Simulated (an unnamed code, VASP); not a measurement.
# Cross-check of Te2Pt between VASP and the unnamed code, part 2 of 2

Aim: how closely do two programs agree when they are given the same cell, functional and k mesh? The cell is taken from a series of runs on this material, whose earlier steps may have relaxed, scaled, displaced or heated it; both programs get it as it stands.

VASP 6.6.1 and the unnamed code.

So far: The starting structure; VASP: zone-centre phonons, PBE.

### 3. The unnamed code: zone-centre phonons, PBE

Level of this step: the unnamed code beside VASP: Kohn-Sham DFT, plane waves, PBE (unnamed code).

The unnamed code runs on its PAW soft_1 files.

The same cell, functional, mesh and smearing now go to the unnamed code, which takes its cutoff from its data sets.

input.yaml

```yaml
crystal:
  lattice:
    - [3.8645415981, 0.0, 0.0]
    - [-1.9322707991, 3.3805971697, 0.0]
    - [0.0, 0.0, 31.0]
  atoms:
    - { symbol: Pt, position: [0.3345965663, 0.6691931325, 0.3225806452] }
    - { symbol: Te, position: [0.6660350502, 0.3320701004, 0.3727580797] }
    - { symbol: Te, position: [0.6660350502, 0.3320701004, 0.2724032106] }
  periodic: [true, true, false]
kpoints:
  mp_grid: { grid: [12, 12, 1] }
hamiltonian:
  xc: pbe
  pseudopotentials: { kind: paw, paw: { folder: soft_1 } }
scf:
  occupations: { method: methfessel_paxton, width: 0.2 }
output:
  eigenvalues: true
phonons:
  method: dfpt
```

Command:

```bash
$ dft run input.yaml --threads 4 --pin off --max-ram 16384MiB --backend cpu --events-out ev --progress --plain --runs-dir out
```

Numbers of over 12 decimals in the logs are rounded to 6 here.

The program printed:

```text
Warning: crystal.symmetry: narrowed to the stabiliser of the run's FFT grids — unitary ops 4 → 2. A phonons.method: dfpt run fills in the rows of the dynamical matrix that it does not solve by its symmetry operations, which is exact only for operations that map its FFT grids onto themselves: filled in by any other, the frequencies could depend on the order in which like atoms are typed, or, by more than the grids' own error, on where the crystal sits among the grids' points. Excluded: 2 operations. The run can therefore solve more perturbations, solve them on more k-points, or both, and cost more. [rest of the remark cut]
Engine: dft, aarch64-unknown-linux-gnu
Pseudopotentials: kind: paw
Pseudopotential: Pt, paw, valence charge 18, recommended cutoff 420 eV (normal), soft_1/Pt.paw
Pseudopotential: Te, paw, valence charge 16, recommended cutoff 420 eV (normal), soft_1/Te.paw
Functional definition: PBE
  parameter kappa = 0.804
  parameter beta = 0.066725
  exchange = pbe_x(kappa = kappa, mu = beta*pi^2/3)
  correlation = pbe_c(beta = beta)
Crystal: 3 atoms, lattice volume = 404.998 Å³
Basis set: ecut = 420 eV, 7971 PW (Γ), exchange–correlation on 54×54×432 points (8 copies of the dense FFT grid, shifted against one another)
Bands: 30, of which v1, the nominal top of the filled ones, is band 25 counted from 1 (24 counted from 0)
Symmetry: 4 space group operations
k-points: 43 of 144 (irreducible under 2 space group operations, time reversal used)
Non-local potential: Pt, projectors of the file, l = 0: 3, l = 1: 2, l = 2: 2, l = 3: 1
Non-local potential: Te, projectors of the file, l = 0: 2, l = 1: 2, l = 2: 2, l = 3: 1
PAW form: soft (Blöchl's): semilocal exchange-correlation on the pseudo side does not see the compensation charge
PAW one-centre angular grid: Pt, 590 points (default); XC on 64 Gauss nodes
PAW one-centre angular grid: Te, 590 points (default); XC on 64 Gauss nodes
Initial density: superposition of atomic densities (neutral atoms: chi_scale 0, normalization atom)
Initial wavefunctions: pseudopotential atomic-orbital guess
Functional: x = pbe(κ = 0.804, μ = 0.219515), c = pbe(β = 0.066725)
iter 1 solved again at ethr=2.57e-3 eV; its pass at ethr=3.10e-3 eV (dr2=1.28e0 eV) is discarded
SCF iter   1: F=—  HF=-26485.302290 eV  |F-HF|=—  |Δ(HF+E_count)|=         —  Δρ=1.96e-2  dr2=1.30e0  ethr=2.57e-3  ⟨swp⟩=1.5  Hψ=10467  notcnv=0
preconditioner: auto → LDOS  [metal: Δε(μ)=0.051 eV  Ē_g=8.033 eV  σ=0.200 eV  W_gap=0.21  n_scr=48 (ndim 8)  ℏωp=8.7 eV  f_vac=0.764  D(μ)=2.51/eV (n_scr^D=10)  β→1.0]
SCF iter   2: F=—  HF=-26485.073949 eV  |F-HF|=—  |Δ(HF+E_count)|=   2.28e-1  S|Δr|=    0.00e0  Δρ=7.11e-3  dr2=2.33e-1  ethr=2.57e-3  ⟨swp⟩=4.0  Hψ=3319  notcnv=0
SCF iter   3: F=—  HF=-26485.013405 eV  |F-HF|=—  |Δ(HF+E_count)|=   6.05e-2  S|Δr|=    0.00e0  Δρ=2.77e-3  dr2=4.02e-2  ethr=4.66e-4  ⟨swp⟩=3.0  Hψ=3341  notcnv=0  defer=2
SCF iter   4: F=—  HF=-26485.004174 eV  |F-HF|=—  |Δ(HF+E_count)|=   9.23e-3  S|Δr|=    0.00e0  Δρ=7.99e-4  dr2=3.18e-3  ethr=8.04e-5  ⟨swp⟩=3.0  Hψ=2674  notcnv=0  defer=2
SCF iter   5: F=—  HF=-26485.003889 eV  |F-HF|=—  |Δ(HF+E_count)|=   2.85e-4  S|Δr|=    0.00e0  Δρ=2.03e-4  dr2=2.36e-4  ethr=6.36e-6  ⟨swp⟩=2.9  Hψ=2639  notcnv=0  defer=2
SCF iter   6: F=—  HF=-26485.004058 eV  |F-HF|=—  |Δ(HF+E_count)|=   1.69e-4  S|Δr|=    0.00e0  Δρ=4.35e-5  dr2=1.17e-5  ethr=4.72e-7  ⟨swp⟩=3.3  Hψ=2264  notcnv=0  defer=2
SCF iter   7: F=—  HF=-26485.004053 eV  |F-HF|=—  |Δ(HF+E_count)|=   5.09e-6  S|Δr|=    0.00e0  Δρ=9.40e-6  dr2=9.27e-7  ethr=2.35e-8  ⟨swp⟩=3.6  Hψ=2998  notcnv=0  defer=2
SCF iter   8: F=—  HF=-26485.004157 eV  |F-HF|=—  |Δ(HF+E_count)|=   1.04e-4  S|Δr|=    0.00e0  Δρ=4.06e-6  dr2=1.84e-7  ethr=1.85e-9  ⟨swp⟩=3.3  Hψ=2601  notcnv=0  defer=2
SCF iter   9: F=—  HF=-26485.004157 eV  |F-HF|=—  |Δ(HF+E_count)|=   1.21e-7  S|Δr|=    0.00e0  Δρ=1.26e-6  dr2=1.32e-8  ethr=3.68e-10  ⟨swp⟩=3.2  Hψ=2430  notcnv=0  defer=2
SCF iter  10: F=—  HF=-26485.004157 eV  |F-HF|=—  |Δ(HF+E_count)|=   1.70e-8  S|Δr|=    0.00e0  Δρ=4.01e-7  dr2=1.37e-9  ethr=2.65e-11  ⟨swp⟩=3.4  Hψ=2854  notcnv=0  defer=2
SCF iter  11: F=—  HF=-26485.004157 eV  |F-HF|=—  |Δ(HF+E_count)|=   2.24e-9  S|Δr|=    0.00e0  Δρ=1.56e-7  dr2=1.66e-10  ethr=2.74e-12  ⟨swp⟩=3.1  Hψ=2689  notcnv=0  defer=2
SCF iter  12: F=—  HF=-26485.004157 eV  |F-HF|=—  |Δ(HF+E_count)|=   1.52e-9  S|Δr|=    0.00e0  Δρ=5.54e-8  dr2=2.33e-11  ethr=1.00e-12  ⟨swp⟩=2.4  Hψ=1807  notcnv=0  defer=2
SCF iter  13: F=-26485.004157 eV  HF=-26485.004157 eV  |F-HF|=1.16e-10  |Δ(HF+E_count)|=  2.15e-10  S|Δr|=    0.00e0  Δρ=1.74e-8  dr2=1.82e-12  ethr=1.00e-12  ⟨swp⟩=15.6  Hψ=9492  notcnv=0
SCF 1 converged in 13 iterations: F = -26485.004157 eV  dr2 = 1.82e-12
  greatest PAW one-centre occupation: 1.000 electrons in one spin orbital (limit 2), on the Pt atom at site 0 (counted from 0), in its partial waves of l = 0
DFPT response loops at Γ: preconditioner auto → none (partly filled bands, converged f_vac=0.766); β = 0.50; Broyden in place of MSR1
SCF converged after 13 iterations
Stability not checked: this state was not tested for a lower state beside it, because cold or Methfessel-Paxton smearing, or corrected tetrahedra, fill the levels in a way that the test cannot read (fill_not_monotonic; see scf.lower_state_search)
Free energy (F): -26485.004157 eV
Harris-Foulkes:  -26485.004157 eV  (|F-HF|=1.16e-10)
Internal energy: -26485.000546 eV  (E = F + TS)
E sigma→0 (E₀):  -26485.003254 eV
Entropy (-TS):   -0.003611 eV (-1.204 meV/atom)
Fermi energy:    -4.081993 eV
Step filling:    the computed levels leave a gap of 0.0554 eV = 0.3 smearing widths at the electron count; against every level under it full and every level over it empty, smearing changes F+E_penalty+E_count by -0.037 meV and its σ→0 estimate by +0.866 meV
--- Per-component energies (eV) ---
  E_band       = -1586.054699
  E_kinetic    = 940.989232
  E_local      = -112722.911131  (includes V_loc(G=0)·N_el)
  E_nonlocal   = 333.893032
  E_hartree    = 55721.341786
  E_xc         = -476.721233
  E_vxc        = -474.358370  (∫ρ·V_xc dr)
  E_paw        = -18824.641778  (= ΣΔE_a)
  E_vpaw       = -1106.352144  (= ΣTr[D̂ρ^β])
  E_aug_tail   = 0.001268  (compensation charges beyond the density's cutoff)
  E_ewald      = 48543.048276
  E_smearing   = -0.003611  (= −TS)
  E_closure    = 0.000000  (closes the sum)
  Σ components = -26485.004157   (vs F -26485.004157, Δ=0.00e0)
--- Band table (eV; the first three rows and the last of 43) ---
  k-point 0: bands = [... 21 lower, -6.8059, -5.4031, -3.2494, -3.1751, -3.1683, -3.1525, -1.5089 (-1.5089°), -0.4590, ... 1 higher]
  k-point 1: bands = [... 21 lower, -6.8635, -5.3178, -3.7443, -3.5283, -3.3475, -3.1346, -1.0744 (-1.0745°), -0.3351, ... 1 higher]
  k-point 2: bands = [... 21 lower, -7.0449, -5.2414, -4.5432, -4.0878, -3.8293, -3.0498, -0.5577 (-0.5580°), -0.0725, ... 1 higher]
  k-point 42: bands = [... 21 lower, -7.5274, -6.7663, -6.6787, -5.3988, -3.9647, -2.8498, -0.9265, 0.6274, ... 1 higher]
  ° read free of the cell's end (the report's vacuum.weakly_bound_levels)
--- Phonons (Γ-DFPT): 9 representative perturbations + reference, on 43 of 144 k-points (Σ response iterations 42) ---
  ASR residual: 1.443e-4 → 0.000e0 eV/Å²; symmetrization residual: 5.873e-5 eV/Å²
  The last average, over the group as it would stand without the narrowing to the FFT grids, took up to 5.541e-6 eV/Å² of the zone centre's force constants
  ASR residual per site (eV/Å²): 1.44e-4 6.63e-5 7.65e-5
  Γ frequencies (cm⁻¹): 0.00 0.00 0.00 89.17 89.31 113.29 116.50 117.30 155.89
  non-analytic LO–TO correction: not included (Born effective charges unavailable; polar crystals: no LO–TO splitting at Γ)
```

Elapsed: 3.1 min, on 4 threads of Arm Neoverse V1, shared host; peak memory 1.9 GiB.

### 4. Differences

Known differences besides the potentials themselves: the unnamed code cuts the interaction across the vacuum, VASP repeats the sheet with a dipole correction (LDIPOL); the data sets hold 50 valence electrons in the unnamed code (on its PAW soft_1 files) and 22 in VASP; the cutoff is 420 eV in the unnamed code and 500 eV in VASP. Total energies have different zeros and are not compared.

Both answers:

```csv
quantity,unnamed code,VASP,difference
frequency 1 of the sorted lists (cm⁻¹),0.0,-15.7,+15.7
```

That frequency is where the two lists differ most. Here are all the zone-centre modes by rising frequency (cm⁻¹; imaginary ones negative). Three are rigid translations and should lie at zero:

```csv
program,modes
unnamed code,"0.0, 0.0, 0.0, 89.2, 89.3, 113.3, 116.5, 117.3, 155.9"
VASP,"-15.7, -0.1, 0.0, 88.9, 89.0, 113.1, 116.6, 117.5, 156.3"
```

Not compared: the zone-centre modes one by one (VASP has an acoustic mode far from zero). Where the cell holds vacuum, a pressure given here is an average over it and none of the material.

### 5. Outcome

```json
{"difference in frequency 1 of the sorted lists (zone-centre phonons, PBE)": "16 cm⁻¹"}
```

**Reading.** The difference in frequency 1 of the sorted lists is 16 cm⁻¹ (zone-centre phonons, PBE). The data sets hold unlike numbers of valence electrons (50 in the unnamed code and 22 in VASP), so part of the differences may come from the potentials. What causes the difference of the zone-centre phonons, PBE pair stays open here. Such differences can come from data sets, numerical settings and the points named under the comparisons, not from the functional's error against experiment.

### Correction: the dipole correction in a response run

The run discussed here is shown in an earlier part, not in this one.

The input of VASP's phonon run of Te2Pt at PBE combines linear response (IBRION = 8) with the dipole correction (LDIPOL). VASP doesn't warn of that, but in this version the combination can spoil the modes that move atoms along the normal. The modes show it: a free slab can be moved in any direction at no cost, so three of them must be zero, yet only two lie within 10 cm⁻¹ of zero.

The rerun leaves the dipole correction out. Changes to INCAR:

```diff
-LDIPOL = .TRUE.
-IDIPOL = 3
-DIPOL = 0.5 0.5 0.323
-LVHAR = .TRUE.
-KPAR = 2
+KPAR = 16
```

KPAR shares the k points among the ranks. The runs of the test:

| run | LDIPOL |
| --- | --- |
| first run | on |
| rerun | off |
| finite displacements | on |

The modes in cm⁻¹, with imaginary ones negative and each column sorted, so that a row need not be the same vibration throughout:

| no. | first run | rerun | finite displacements | unnamed code, unchanged |
| --- | --- | --- | --- | --- |
| 1 | -15.7 | -0.1 | -0.1 | 0.0 |
| 2 | -0.1 | 0.0 | 0.0 | 0.0 |
| 3 | 0.0 | 0.0 | 0.0 | 0.0 |
| 4 | 88.9 | 88.9 | 89.0 | 89.2 |
| 5 | 89.0 | 89.0 | 89.1 | 89.3 |
| 6 | 113.1 | 112.7 | 112.7 | 113.3 |
| 7 | 116.6 | 116.6 | 116.8 | 116.5 |
| 8 | 117.5 | 117.5 | 117.6 | 117.3 |
| 9 | 156.3 | 156.4 | 156.4 | 155.9 |

Finite displacements (IBRION = 6) are an independent check, and do work with the dipole correction. Row by row, the rerun and that check differ by at most 0.2 cm⁻¹. The first run was on 2 MPI ranks of Intel Xeon 6975P-C (Granite Rapids), shared host. The new runs used another build of VASP 6.6.1, on 16 MPI ranks of AMD EPYC (Zen 4) in a virtual machine, shared host.

Row by row, the first run and the rerun differ most at no. 1 (-15.7 against -0.1 cm⁻¹). Row by row, the rerun and the unnamed code differ by at most 0.6 cm⁻¹. These values supersede the first ones. Other numbers and conclusions above still rest on the first settings, and may be off too.

[Lines on the potential files, build, host, timing and source positions are cut from VASP's logs without a mark.]

[Logs are printed without paths, hosts, clocks, repeated set-up lines and the standing remarks that a program may print on its own settings, such as how far it seeks lower states.]

[Hosts, paths, dates, database ids (printed as entryN), source tags and the programs' standing remarks are cut or masked in the printed files.]

[VASP runs that did not converge can be left out without a line of their own.]
